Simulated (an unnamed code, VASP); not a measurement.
# Cross-check of Mo2C between VASP and the unnamed code

One calculation is typed for both programs; each brings its own data sets. How far apart do they land? The cell is taken from a series of runs on this material, whose earlier steps may have relaxed, scaled, displaced or heated it; both programs get it as it stands.

Method: plane waves, with VASP 6.6.1 beside it; PBEsol, in the unnamed code.

### 1. Set-up

The cell holds 3 atoms: 1 C and 2 Mo. Its edges and angles: a = 3.108 Å, b = 3.108 Å, c = 28.600 Å, α = 90.0°, β = 90.0°, γ = 120.0°. Vacuum lies along c.

### 2. VASP: zone-centre phonons, PBEsol

Second derivatives magnify differences that forces hide, and they need a tight electronic threshold.

Lines of VASP's logs that name or quote its potential files are left out.

Contents of INCAR:

```
SYSTEM = Mo2C
PREC = Accurate
ENCUT = 600
EDIFF = 1E-08
NELM = 120
ISMEAR = 1
SIGMA = 0.2
LREAL = .FALSE.
ALGO = Normal
GGA = PS
NBANDS = 22
LASPH = .TRUE.
LORBIT = 11
LWAVE = .FALSE.
LCHARG = .FALSE.
ISIF = 2
LDIPOL = .TRUE.
IDIPOL = 3
DIPOL = 0.5 0.5 0.35
LVHAR = .TRUE.
IBRION = 8
GGA_COMPAT = .FALSE.
NELMDL = -8
KPAR = 2
```

Contents of POSCAR:

```
Mo2C
1.0
    3.1078938734      0.0000000000      0.0000000000
   -1.5539469367      2.6915150466      0.0000000000
    0.0000000000      0.0000000000     28.6000000000
C Mo
1 2
Direct
    0.0000000000      0.0000000000      0.3496503497
    0.3333333333      0.6666666667      0.3869194437
    0.6666666667      0.3333333333      0.3123812557
```

Contents of KPOINTS:

```
Automatic mesh
0
Gamma
18 18 1
0 0 0
```

PAW data sets: C and Mo_sv (PBE family, release 64).

On the command line:

```console
> mpirun -np 2 vasp_std
```

Numbers of over 12 decimals in the logs are rounded to 6 here.

The log of the run:

```text
[banner, memory and clock lines left out]
running    2 mpi-ranks, on    1 nodes
 distrk:  each k-point on    1 cores,    2 groups
 distr:  one band on    1 cores,    1 groups

 POSCAR found type information on POSCAR C Mo
 POSCAR found :  2 types and       3 ions
|                                                                             |
|               ----> ADVICE to this user running VASP <----                  |
|                                                                             |
|     You enforced a specific xc type in the INCAR file but a different       |
|     [... a line on the potential file left out ...]
|     I HOPE YOU KNOW WHAT YOU ARE DOING!                                     |
|                                                                             |

 LDA part: xc-table for (Slater+PW92), standard interpolation
 POSCAR, INCAR and KPOINTS ok, starting setup
 FFT: planning ... GRIDC
 FFT: planning ... GRID_SOFT
 FFT: planning ... GRID
 WAVECAR not read
 entering main loop
       N       E                     dE             d eps       ncg     rms          rms(c)
DAV:   1     0.277629246546E+03    0.27763E+03   -0.18773E+04  2212   0.128E+03
DAV:   2    -0.184679646192E+02   -0.29610E+03   -0.28605E+03  2184   0.325E+02
DAV:   3    -0.353016705878E+02   -0.16834E+02   -0.16009E+02  2014   0.693E+01
DAV:   4    -0.359199768623E+02   -0.61831E+00   -0.60444E+00  2136   0.118E+01
DAV:   5    -0.359363501063E+02   -0.16373E-01   -0.16357E-01  2008   0.174E+00
DAV:   6    -0.359371631177E+02   -0.81301E-03   -0.81286E-03  2264   0.323E-01
DAV:   7    -0.359371673406E+02   -0.42228E-05   -0.42228E-05  2072   0.295E-02
DAV:   8    -0.359371674686E+02   -0.12798E-06   -0.12784E-06  2262   0.399E-03    0.353E+01
DAV:   9    -0.307077658697E+02    0.52294E+01   -0.28948E+01  1856   0.337E+01    0.654E+00
DAV:  10    -0.305428868228E+02    0.16488E+00   -0.10847E+00  1928   0.755E+00    0.421E+00
DAV:  11    -0.305028250942E+02    0.40062E-01   -0.19451E-01  2006   0.237E+00    0.532E-01
DAV:  12    -0.304974506159E+02    0.53745E-02   -0.31222E-02  1976   0.865E-01    0.229E-01
DAV:  13    -0.304971844542E+02    0.26616E-03   -0.30623E-03  2020   0.390E-01    0.107E-01
DAV:  14    -0.304975500048E+02   -0.36555E-03   -0.25384E-04  2174   0.903E-02    0.416E-02
[...]
DAV:  21    -0.304988393540E+02   -0.87037E-05   -0.14235E-07  1734   0.144E-03    0.557E-04
DAV:  22    -0.304988525534E+02   -0.13199E-04   -0.86366E-07  1656   0.169E-03    0.392E-04
DAV:  23    -0.304988580520E+02   -0.54986E-05   -0.16567E-07  1692   0.112E-03    0.276E-04
DAV:  24    -0.304988604022E+02   -0.23501E-05   -0.74501E-08  1526   0.594E-04    0.121E-04
DAV:  25    -0.304988610646E+02   -0.66241E-06   -0.12749E-08  1456   0.273E-04    0.342E-05
DAV:  26    -0.304988612917E+02   -0.22709E-06   -0.48032E-09  1368   0.168E-04    0.244E-05
DAV:  27    -0.304988613426E+02   -0.50909E-07   -0.74479E-10  1262   0.861E-05    0.169E-05
DAV:  28    -0.304988613486E+02   -0.60609E-08    0.38483E-10  1222   0.569E-05
   1 F= -.30498861E+02 E0= -.30494141E+02  d E =-.141603E-01
 Linear response reoptimize wavefunctions to high precision
DAV:   1    -0.304988613480E+02    0.59845E-09    0.55180E-10  1318   0.329E-05
DAV:   2    -0.304988613480E+02    0.50932E-10    0.65039E-10  1228   0.114E-05
 Linear response DOF=           4
 Linear response progress:
  Degree of freedom:   1/  4
       N       E                     dE             d eps       ncg     rms          rms(c)
RMM:   1    -0.127223444018E+00   -0.12722E+00    0.21654E-02  8682   0.188E+00
RMM:   2    -0.116275575744E+00    0.10948E-01   -0.14515E-02  6281   0.476E-01    0.307E-01
RMM:   3    -0.116669021084E+00   -0.39345E-03   -0.18084E-03  6298   0.192E-01    0.166E-01
RMM:   4    -0.117560454473E+00   -0.89143E-03   -0.81634E-04  6410   0.136E-01    0.198E-02
RMM:   5    -0.117431772336E+00    0.12868E-03   -0.51447E-05  6567   0.388E-02    0.539E-03
RMM:   6    -0.117427849903E+00    0.39224E-05   -0.67397E-06  7619   0.103E-02    0.186E-03
RMM:   7    -0.117422504667E+00    0.53452E-05   -0.41455E-07  6712   0.252E-03    0.356E-04
RMM:   8    -0.117426051384E+00   -0.35467E-05   -0.54839E-08  7655   0.833E-04    0.162E-04
RMM:   9    -0.117427146606E+00   -0.10952E-05   -0.12145E-08  7653   0.281E-04    0.294E-05
RMM:  10    -0.117427483703E+00   -0.33710E-06   -0.18161E-10  7226   0.812E-05    0.115E-05
RMM:  11    -0.117427419015E+00    0.64689E-07   -0.42948E-09  7048   0.329E-05    0.576E-06
RMM:  12    -0.117427449917E+00   -0.30903E-07   -0.12064E-09  7650   0.145E-05    0.904E-07
RMM:  13    -0.117427444843E+00    0.50749E-08   -0.86100E-10  7016   0.748E-06    0.305E-07
 first order change of Fermi-energy   0.47488E-03
 force on displaced ion       1 direction 1 : -15.690   0.000   0.000
 Linear response progress:
  Degree of freedom:   2/  4
       N       E                     dE             d eps       ncg     rms          rms(c)
RMM:   1    -0.154085150520E+00   -0.15409E+00   -0.60207E-02  4455   0.201E+00
RMM:   2    -0.143627848401E+00    0.10457E-01   -0.13858E-02  2576   0.591E-01    0.725E-01
RMM:   3    -0.217932255658E+00   -0.74304E-01   -0.77595E-02  3136   0.106E+00    0.165E+00
RMM:   4    -0.136260697988E+00    0.81672E-01   -0.64186E-02  3029   0.105E+00    0.467E-01
RMM:   5    -0.137969290466E+00   -0.17086E-02   -0.33650E-03  2680   0.198E-01    0.349E-01
RMM:   6    -0.135600510770E+00    0.23688E-02   -0.15236E-03  2433   0.192E-01    0.135E-02
RMM:   7    -0.135627795694E+00   -0.27285E-04   -0.12477E-04  2896   0.443E-02    0.112E-02
RMM:   8    -0.135611855286E+00    0.15940E-04    0.22692E-06  2625   0.986E-03    0.463E-03
RMM:   9    -0.135616266679E+00   -0.44114E-05    0.15785E-06  2475   0.555E-03    0.120E-03
RMM:  10    -0.135626859075E+00   -0.10592E-04   -0.63438E-07  2649   0.238E-03    0.984E-04
RMM:  11    -0.135637242050E+00   -0.10383E-04   -0.10758E-06  2569   0.184E-03    0.335E-04
RMM:  12    -0.135636526828E+00    0.71522E-06   -0.32019E-07  2781   0.822E-04    0.218E-04
RMM:  13    -0.135634812469E+00    0.17144E-05    0.13891E-07  2684   0.660E-04    0.148E-04
RMM:  14    -0.135633647136E+00    0.11653E-05   -0.13886E-07  2952   0.284E-04    0.761E-05
RMM:  15    -0.135632637586E+00    0.10096E-05    0.15492E-08  3012   0.197E-04    0.545E-05
RMM:  16    -0.135632120675E+00    0.51691E-06    0.91169E-08  3049   0.147E-04    0.403E-05
RMM:  17    -0.135631906477E+00    0.21420E-06    0.41265E-08  2958   0.915E-05    0.154E-05
RMM:  18    -0.135631890248E+00    0.16229E-07    0.69745E-09  2967   0.266E-05    0.646E-06
RMM:  19    -0.135631956816E+00   -0.66568E-07   -0.10463E-09  2911   0.287E-05    0.636E-06
RMM:  20    -0.135632065787E+00   -0.10897E-06   -0.38900E-09  2774   0.268E-05    0.474E-06
RMM:  21    -0.135632170062E+00   -0.10427E-06   -0.69296E-09  2699   0.110E-05    0.226E-06
RMM:  22    -0.135632220365E+00   -0.50303E-07   -0.45652E-10  2262   0.517E-06    0.789E-07
RMM:  23    -0.135632241630E+00   -0.21265E-07   -0.44947E-10  2423   0.517E-06    0.188E-07
RMM:  24    -0.135632244616E+00   -0.29859E-08    0.24279E-09  1560   0.378E-06    0.843E-08
 first order change of Fermi-energy  -0.26583E-01
 force on displaced ion       1 direction 3 :   0.000   0.000   2.513
 Linear response progress:
  Degree of freedom:   3/  4
       N       E                     dE             d eps       ncg     rms          rms(c)
RMM:   1    -0.770140285544E+00   -0.77014E+00    0.37622E+00  7378   0.209E+01
RMM:   2    -0.561606924481E+00    0.20853E+00   -0.30852E-01 10486   0.401E+00    0.220E-01
RMM:   3    -0.560877479298E+00    0.72945E-03   -0.10899E-02 14500   0.600E-01    0.130E-01
RMM:   4    -0.559619858878E+00    0.12576E-02   -0.15851E-03 15667   0.215E-01    0.357E-02
RMM:   5    -0.559562870221E+00    0.56989E-04   -0.28612E-04 16669   0.725E-02    0.204E-02
RMM:   6    -0.559585683789E+00   -0.22814E-04   -0.21724E-04 15174   0.326E-02    0.109E-02
RMM:   7    -0.559679159045E+00   -0.93475E-04   -0.26273E-04 14404   0.196E-02    0.263E-03
RMM:   8    -0.559746771603E+00   -0.67613E-04   -0.18591E-04 14765   0.105E-02    0.918E-04
RMM:   9    -0.559753584664E+00   -0.68131E-05   -0.10337E-04 16386   0.461E-03    0.225E-04
RMM:  10    -0.559752816079E+00    0.76859E-06   -0.64391E-05 16932   0.242E-03    0.997E-05
RMM:  11    -0.559752568444E+00    0.24763E-06   -0.40833E-05 15975   0.142E-03    0.679E-05
RMM:  12    -0.559753682742E+00   -0.11143E-05   -0.25824E-05 15748   0.935E-04    0.325E-05
RMM:  13    -0.559754311474E+00   -0.62873E-06   -0.15963E-05 16246   0.587E-04    0.246E-05
RMM:  14    -0.559754786340E+00   -0.47487E-06   -0.10085E-05 15925   0.378E-04    0.172E-05
[...]
RMM:  19    -0.559755497369E+00   -0.40581E-07   -0.11186E-06 16562   0.530E-05    0.124E-06
RMM:  20    -0.559755543264E+00   -0.45895E-07   -0.73324E-07 16160   0.395E-05    0.471E-07
RMM:  21    -0.559755513957E+00    0.29307E-07   -0.47833E-07 14307   0.294E-05    0.166E-06
RMM:  22    -0.559755514608E+00   -0.65135E-09   -0.33588E-07 11802   0.226E-05    0.200E-06
RMM:  23    -0.559755517133E+00   -0.25252E-08   -0.22741E-07 11154   0.189E-05    0.217E-06
RMM:  24    -0.559755514941E+00    0.21925E-08   -0.15515E-07 10612   0.164E-05    0.245E-06
RMM:  25    -0.559755514681E+00    0.25978E-09   -0.10745E-07 10311   0.147E-05    0.259E-06
RMM:  26    -0.559755511909E+00    0.27726E-08   -0.72780E-08 10122   0.137E-05    0.282E-06
 first order change of Fermi-energy   0.20936E-03
 force on displaced ion       2 direction 1 :  -8.799  -0.006  -0.002
 Linear response progress:
  Degree of freedom:   4/  4
       N       E                     dE             d eps       ncg     rms          rms(c)
RMM:   1    -0.100464281338E+01   -0.10046E+01    0.38209E+00  1904   0.205E+01
RMM:   2    -0.856346711743E+00    0.14830E+00   -0.29658E-01  2439   0.399E+00    0.161E+00
RMM:   3    -0.203994842568E+01   -0.11836E+01   -0.11578E+00  3100   0.441E+00    0.693E+00
RMM:   4    -0.741093581057E+00    0.12989E+01   -0.55994E-01  3302   0.324E+00    0.751E-01
RMM:   5    -0.733167507037E+00    0.79261E-02   -0.67327E-02  3570   0.949E-01    0.186E-01
RMM:   6    -0.733626872304E+00   -0.45937E-03   -0.92344E-03  3497   0.413E-01    0.517E-02
RMM:   7    -0.733866480231E+00   -0.23961E-03   -0.17857E-03  3691   0.167E-01    0.246E-02
RMM:   8    -0.733892695150E+00   -0.26215E-04   -0.35648E-04  3270   0.762E-02    0.135E-02
RMM:   9    -0.733985586197E+00   -0.92891E-04   -0.13751E-04  3605   0.369E-02    0.702E-03
RMM:  10    -0.734041930661E+00   -0.56344E-04    0.25208E-05  3220   0.190E-02    0.489E-03
RMM:  11    -0.734099756942E+00   -0.57826E-04   -0.28974E-06  3352   0.116E-02    0.179E-03
RMM:  12    -0.734135397689E+00   -0.35641E-04    0.15887E-06  3176   0.854E-03    0.798E-04
RMM:  13    -0.734133442613E+00    0.19551E-05    0.40915E-06  3533   0.415E-03    0.582E-04
RMM:  14    -0.734115003438E+00    0.18439E-04    0.26565E-06  3112   0.308E-03    0.592E-04
RMM:  15    -0.734099303872E+00    0.15700E-04    0.14604E-06  3247   0.179E-03    0.234E-04
RMM:  16    -0.734088437674E+00    0.10866E-04    0.29833E-07  3275   0.116E-03    0.105E-04
RMM:  17    -0.734086125065E+00    0.23126E-05    0.68661E-07  3502   0.594E-04    0.534E-05
RMM:  18    -0.734085403180E+00    0.72189E-06    0.34153E-07  3388   0.407E-04    0.273E-05
RMM:  19    -0.734085465860E+00   -0.62680E-07    0.12811E-07  3325   0.267E-04    0.293E-05
RMM:  20    -0.734085861056E+00   -0.39520E-06    0.12001E-07  3398   0.146E-04    0.232E-05
RMM:  21    -0.734086795943E+00   -0.93489E-06    0.34809E-08  3211   0.109E-04    0.268E-05
 first order change of Fermi-energy  -0.47718E+00
 force on displaced ion       2 direction 3 :  -0.000  -0.000 -44.006
 Linear response finished
```

Hardware: 2 MPI ranks of Intel Xeon Platinum 8488C (Sapphire Rapids), shared host.

From OUTCAR (step 2):

```text
ion  position               nearest neighbor table
   1  0.000  0.000  0.350-   2 2.09   3 2.09   2 2.09   3 2.09   3 2.09   2 2.09
   2  0.333  0.667  0.387-   1 2.09   1 2.09   1 2.09   3 2.79   3 2.79   3 2.79
   3  0.667  0.333  0.312-   1 2.09   1 2.09   1 2.09   2 2.79   2 2.79   2 2.79

  LATTYP: Found a hexagonal cell.
 ALAT       =     3.1078938734
 C/A-ratio  =     9.2023734288

 Subroutine GETGRP returns: Found 12 space group operations
 (whereof  6 operations were pure point group operations)

The static configuration has the point symmetry C_3v.
 The point group associated with its full space group is D_3d.

 Found     37 irreducible k-points:

   k-points           NKPTS =     37   k-points in BZ     NKDIM =     37   number of bands    NBANDS=     22

   dimension x,y,z NGX =    28 NGY =   28 NGZ =  240
   dimension x,y,z NGXF=    56 NGYF=   56 NGZF=  480

   ENCUT  =  600.0 eV  44.10 Ry    6.64 a.u.   6.21  6.21 57.12*2*pi/ulx,y,z

   NELECT =      32.0000    total number of electrons

 k-points in reciprocal lattice and weights: Automatic mesh
   0.00000000  0.00000000  0.00000000       0.003
   0.05555556 -0.00000000  0.00000000       0.019
   0.11111111 -0.00000000  0.00000000       0.019
   0.16666667  0.00000000  0.00000000       0.019
   0.22222222 -0.00000000  0.00000000       0.019
   0.27777778 -0.00000000  0.00000000       0.019
   0.33333333 -0.00000000  0.00000000       0.019
   0.38888889 -0.00000000  0.00000000       0.019
   0.44444444 -0.00000000  0.00000000       0.019
[...]
0.33333333  0.27777778  0.00000000       0.037
   0.33333333  0.33333333  0.00000000       0.006

 dipolmoment           0.000000      0.000000     -0.000000 electrons x Angstroem

 average (electrostatic) potential at core
       1 -57.8778       2 -83.9339       3 -83.9339

  Total       -3.2878956     -3.2878956      0.0401977      0.0000000     -0.0000000      0.0000000
  in kB      -22.0191004    -22.0191004      0.2692046      0.0000000     -0.0000000      0.0000000
  external PRESSURE =     -14.5896654 kB  Pullay stress =       0.0000000 kB

  energy-cutoff  :      600.00
  volume of cell :      239.24
      direct lattice vectors                 reciprocal lattice vectors
     3.107893873  0.000000000  0.000000000     0.321761309  0.185768978  0.000000000
    -1.553946937  2.691515047  0.000000000     0.000000000  0.371537956  0.000000000
     0.000000000  0.000000000 28.600000000     0.000000000  0.000000000  0.034965035

 POSITION                                       TOTAL-FORCE (eV/Angst)
 -----------------------------------------------------------------------------------
      0.00000      0.00000     10.00000         0.000000      0.000000      0.000000
     -0.00000      1.79434     11.06590         0.000000      0.000000      0.040293
      1.55395      0.89717      8.93410        -0.000000      0.000000     -0.040293
 -----------------------------------------------------------------------------------
    total drift:                                0.000000     -0.000000     -0.000035

 Eigenvectors and eigenvalues of the dynamical matrix
 ----------------------------------------------------

   1 f  =   20.030258 THz   125.853821 2PiTHz  668.137477 cm-1    82.838452 meV
             X         Y         Z           dx          dy          dz
      0.000000  0.000000 10.000000    -0.000000   -0.000000    0.584635
     -0.000000  1.794343 11.065896     0.000000    0.000000   -0.573673
      1.553947  0.897172  8.934104     0.000000    0.000000   -0.573673

   2 f  =   18.416295 THz   115.712994 2PiTHz  614.301477 cm-1    76.163642 meV
             X         Y         Z           dx          dy          dz
      0.000000  0.000000 10.000000     0.970206   -0.000000    0.000000
     -0.000000  1.794343 11.065896    -0.171320    0.000000    0.000000
      1.553947  0.897172  8.934104    -0.171320    0.000000   -0.000000

   3 f  =   18.416295 THz   115.712994 2PiTHz  614.301477 cm-1    76.163642 meV
             X         Y         Z           dx          dy          dz
      0.000000  0.000000 10.000000    -0.000000   -0.970206    0.000000
     -0.000000  1.794343 11.065896     0.000000    0.171320    0.000000
      1.553947  0.897172  8.934104     0.000000    0.171320    0.000000

   4 f  =    7.608853 THz    47.807836 2PiTHz  253.804030 cm-1    31.467675 meV
             X         Y         Z           dx          dy          dz
      0.000000  0.000000 10.000000    -0.000000   -0.000000   -0.000000
     -0.000000  1.794343 11.065896     0.000000    0.000000    0.707107
      1.553947  0.897172  8.934104    -0.000000   -0.000000   -0.707107

   5 f  =    4.992252 THz    31.367245 2PiTHz  166.523607 cm-1    20.646287 meV
             X         Y         Z           dx          dy          dz
      0.000000  0.000000 10.000000    -0.000000    0.000000    0.000000
     -0.000000  1.794343 11.065896     0.707107   -0.000008    0.000000
      1.553947  0.897172  8.934104    -0.707107    0.000008    0.000000

   6 f  =    4.992252 THz    31.367245 2PiTHz  166.523607 cm-1    20.646287 meV
             X         Y         Z           dx          dy          dz
      0.000000  0.000000 10.000000    -0.000000   -0.000000    0.000000
     -0.000000  1.794343 11.065896    -0.000008   -0.707107    0.000000
      1.553947  0.897172  8.934104     0.000008    0.707107   -0.000000

   7 f/i=    0.008136 THz     0.051122 2PiTHz    0.271400 cm-1     0.033649 meV
             X         Y         Z           dx          dy          dz
      0.000000  0.000000 10.000000    -0.241471    0.019824    0.000000
     -0.000000  1.794343 11.065896    -0.683739    0.056132   -0.000000
      1.553947  0.897172  8.934104    -0.683739    0.056132    0.000000

   8 f/i=    0.008136 THz     0.051122 2PiTHz    0.271400 cm-1     0.033649 meV
             X         Y         Z           dx          dy          dz
      0.000000  0.000000 10.000000    -0.019824   -0.241471   -0.000000
     -0.000000  1.794343 11.065896    -0.056132   -0.683739   -0.000000
      1.553947  0.897172  8.934104    -0.056132   -0.683739    0.000000

   9 f/i=   16.912612 THz   106.265072 2PiTHz  564.143996 cm-1    69.944910 meV
             X         Y         Z           dx          dy          dz
      0.000000  0.000000 10.000000    -0.000000   -0.000000   -0.811297
     -0.000000  1.794343 11.065896    -0.000000   -0.000000   -0.413399
      1.553947  0.897172  8.934104    -0.000000   -0.000000   -0.413399

 ELASTIC MODULI CONTR FROM IONIC RELAXATION (kBar)
 Direction    XX          YY          ZZ          XY          YZ          ZX
 --------------------------------------------------------------------------------
 XX        -274.0120   -238.0165   -281.1145     -0.0000    -39.3547     -0.0000
 YY        -238.0165   -274.0120   -281.1145      0.0000     39.3547      0.0000
 ZZ        -281.1145   -281.1145   -308.6756      0.0000      0.0000      0.0000
 XY          -0.0000      0.0000      0.0000    -17.9978     -0.0000    -48.9543
 YZ         -39.3547     39.3547      0.0000     -0.0000    -86.0547     -0.0000
 ZX          -0.0000      0.0000      0.0000    -48.9543     -0.0000   -133.1569
 --------------------------------------------------------------------------------

 vacuum level on the upper side and lower side of the slab         2.716         2.716
```

Energies printed during the response cycles are not total energies of the cell. The PAW data sets were made with PBE, which is usual practice but a small mismatch for other functionals.

### A fault in the set-up: the dipole correction in a response run

The input of VASP's phonon run in step 2 combines linear response (IBRION = 8) with the dipole correction (LDIPOL). VASP doesn't warn of that, but in this version the combination can spoil the modes that move atoms along the normal. The modes show it: a free slab can be moved in any direction at no cost, so three of them must be zero, yet only two lie within 10 cm⁻¹ of zero.

The rerun leaves the dipole correction out. Changes to INCAR:

```diff
-LDIPOL = .TRUE.
-IDIPOL = 3
-DIPOL = 0.5 0.5 0.35
-LVHAR = .TRUE.
-KPAR = 2
+KPAR = 8
```

KPAR shares the k points among the ranks. The runs side by side:

| run | LDIPOL |
| --- | --- |
| first run | on |
| rerun | off |
| finite displacements | on |

The modes in cm⁻¹, with imaginary ones negative and each column sorted, so that a row need not be the same vibration throughout:

| no. | first run | rerun | finite displacements |
| --- | --- | --- | --- |
| 1 | -564.1 | -0.3 | 0.0 |
| 2 | -0.3 | -0.3 | 0.0 |
| 3 | -0.3 | -0.2 | 0.0 |
| 4 | 166.5 | 166.5 | 161.7 |
| 5 | 166.5 | 166.5 | 161.7 |
| 6 | 253.8 | 254.2 | 254.5 |
| 7 | 614.3 | 582.9 | 582.9 |
| 8 | 614.3 | 614.3 | 613.7 |
| 9 | 668.1 | 614.3 | 613.7 |

Finite displacements (IBRION = 6) are an independent check, and do work with the dipole correction. Row by row, the rerun and that check differ by at most 4.9 cm⁻¹. Differences are taken before rounding. The first run was on 2 MPI ranks of Intel Xeon Platinum 8488C (Sapphire Rapids), shared host. The new runs used another build of VASP 6.6.1, on 8 MPI ranks of AMD EPYC (Zen 5) in a virtual machine, shared host.

Row by row, the first run and the rerun differ most at no. 1 (-564.1 against -0.3 cm⁻¹), no. 7 (614.3 against 582.9 cm⁻¹) and no. 9 (668.1 against 614.3 cm⁻¹). These values supersede the first ones. Other numbers and conclusions above still rest on the first settings, and may be off too.

[end of part 1 of 2]

[Lines on the potential files, build, host, timing and source positions are cut from VASP's logs without a mark.]

[Logs are printed without paths, hosts, clocks, repeated set-up lines and the standing remarks that a program may print on its own settings, such as how far it seeks lower states.]

[Hosts, paths, dates, database ids (printed as entryN), source tags and the programs' standing remarks are cut or masked in the printed files.]

[VASP runs that did not converge can be left out without a line of their own.]
